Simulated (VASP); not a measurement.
Crystal: NaIr2.

```
Na Ir
1.0
     4.13207    0.00000    0.00000
     0.00000    4.13207    0.00000
     0.00000    0.00000    5.94860
Na Ir
2 4
Direct
  0.00000 0.00000 0.00000
  0.50000 0.50000 0.50000
  0.00000 0.50000 0.20300
  0.00000 0.50000 0.70300
  0.50000 0.00000 0.29700
  0.50000 0.00000 0.79700
```

```yaml
Program: VASP 6.6.1
Task: relaxation of cell and atoms
Functional: PBE
Potentials_or_basis: VASP PAW PBE potentials, release 64 (Na_pv, Ir)
Cutoff: 600 eV
k_mesh: 4 × 4 × 4
Occupations: gaussian, width 0.1 eV
Spin: no spin polarisation
```

At the start: pressure 4.4 GPa; volume 16.93 Å³/atom.

Q: How do energy, volume and symmetry change on relaxing?

A: Over 46 steps the energy falls by 461.5 meV/atom and the volume is 21.44 Å³/atom (+26.7 %); space group P4_2/nmc (No. 137, to 0.1 Å) before, I4/mmm (No. 139, to 0.1 Å).

The path:
| step | energy change (eV) | largest force (eV/Å) | pressure (GPa) | volume (Å³) |
| --- | --- | --- | --- | --- |
| 1 | 0.0000 | 2.3401 | 4.37 | 101.57 |
| 3 | -0.8618 | 0.5855 | -5.26 | 111.23 |
| 5 | -1.0531 | 0.1223 | 0.92 | 104.13 |
| 7 | -1.1908 | 0.0082 | -0.43 | 105.98 |
| 9 | -2.0946 | 0.8759 | 6.36 | 111.41 |
| 11 | -2.1336 | 0.8321 | 4.17 | 111.10 |
| 13 | -2.1614 | 0.8412 | 4.57 | 112.29 |
| 15 | -2.1713 | 0.8364 | 5.20 | 113.54 |
| 17 | -2.2489 | 0.7918 | 3.55 | 115.88 |
| 19 | -2.4027 | 0.6164 | -2.10 | 126.71 |
| 21 | -2.5830 | 0.4346 | 0.20 | 131.26 |
| 23 | -2.6016 | 0.3801 | 0.25 | 133.12 |
| 25 | -2.6287 | 0.2814 | -1.50 | 137.73 |
| 27 | -2.6649 | 0.1625 | 0.29 | 137.34 |
| 29 | -2.7050 | 0.0326 | -0.90 | 137.73 |
| 31 | -2.7187 | 0.0309 | -0.80 | 136.35 |
| 33 | -2.7385 | 0.1260 | 0.38 | 131.35 |
| 35 | -2.7434 | 0.1660 | 0.04 | 129.93 |
| 37 | -2.7503 | 0.1309 | -0.59 | 130.71 |
| 39 | -2.7519 | 0.1050 | -1.04 | 131.30 |
| 41 | -2.7589 | 0.0699 | -0.75 | 130.93 |
| 43 | -2.7642 | 0.0030 | -0.16 | 130.21 |
| 45 | -2.7676 | 0.0246 | -0.50 | 129.45 |
| 46 | -2.7690 | 0.0317 | -0.15 | 128.63 |

Final structure:
```
Na Ir
1.0
     5.21140    0.00000    0.00000
     0.00000    5.21140    0.00000
     0.00000    0.00000    4.73642
Na Ir
2 4
Direct
  0.00000 0.00000 0.00000
  0.50000 0.50000 0.50000
  0.00000 0.50000 0.25241
  0.00000 0.50000 0.75241
  0.50000 0.00000 0.24759
  0.50000 0.00000 0.74759
```

Caveat: the k points lie up to 0.33 Å⁻¹ apart in the final cell; the volume moved by over 15 % at a fixed basis, so the end points are rough; the highest band isn't always empty, so the run may have too few bands.

The PBE cell relaxation behind this (6 atoms in its input) took 36 min on one MPI rank of virtual AMD Turin. Command: `mpirun -np 1 vasp_std > vasp.out`. The host was shared with other jobs.

Checking the settings:

The output of the VASP run above holds a warning:

```
Your highest band is occupied at some k-points! Unless you are
performing a calculation for an insulator or semiconductor, without
unoccupied bands, you have included TOO FEW BANDS!! Please increase
the parameter NBANDS in file INCAR to ensure that the highest band
is unoccupied at all k-points. It is always recommended to include
a few unoccupied bands to accelerate the convergence of
molecular-dynamics runs (even for insulators or semiconductors),
since the presence of unoccupied bands improves wavefunction
prediction and helps to suppress 'band-crossings'.
```

With 30 bands the highest one wasn't always empty. A run without an empty band can't tell whether further states should be occupied, and if they should, its results are off.

So the calculation was run again with this line in the INCAR, and nothing else changed:

```
NBANDS = 42
```

The warning no longer appears.

|  | first run | second run |
| --- | --- | --- |
| relaxed volume per atom (Å³) | 21.44 | 21.39 |
| relaxed length of the first cell vector (Å) | 5.211 | 5.205 |
| relaxed length of the third cell vector (Å) | 4.736 | 4.737 |

Here the values hardly move, which could only be known by checking.

Both runs used VASP 6.6.1, the later one in a build with local bug fixes. The second took 40 min on one core of an Intel Xeon Platinum 8375C, on a shared host.
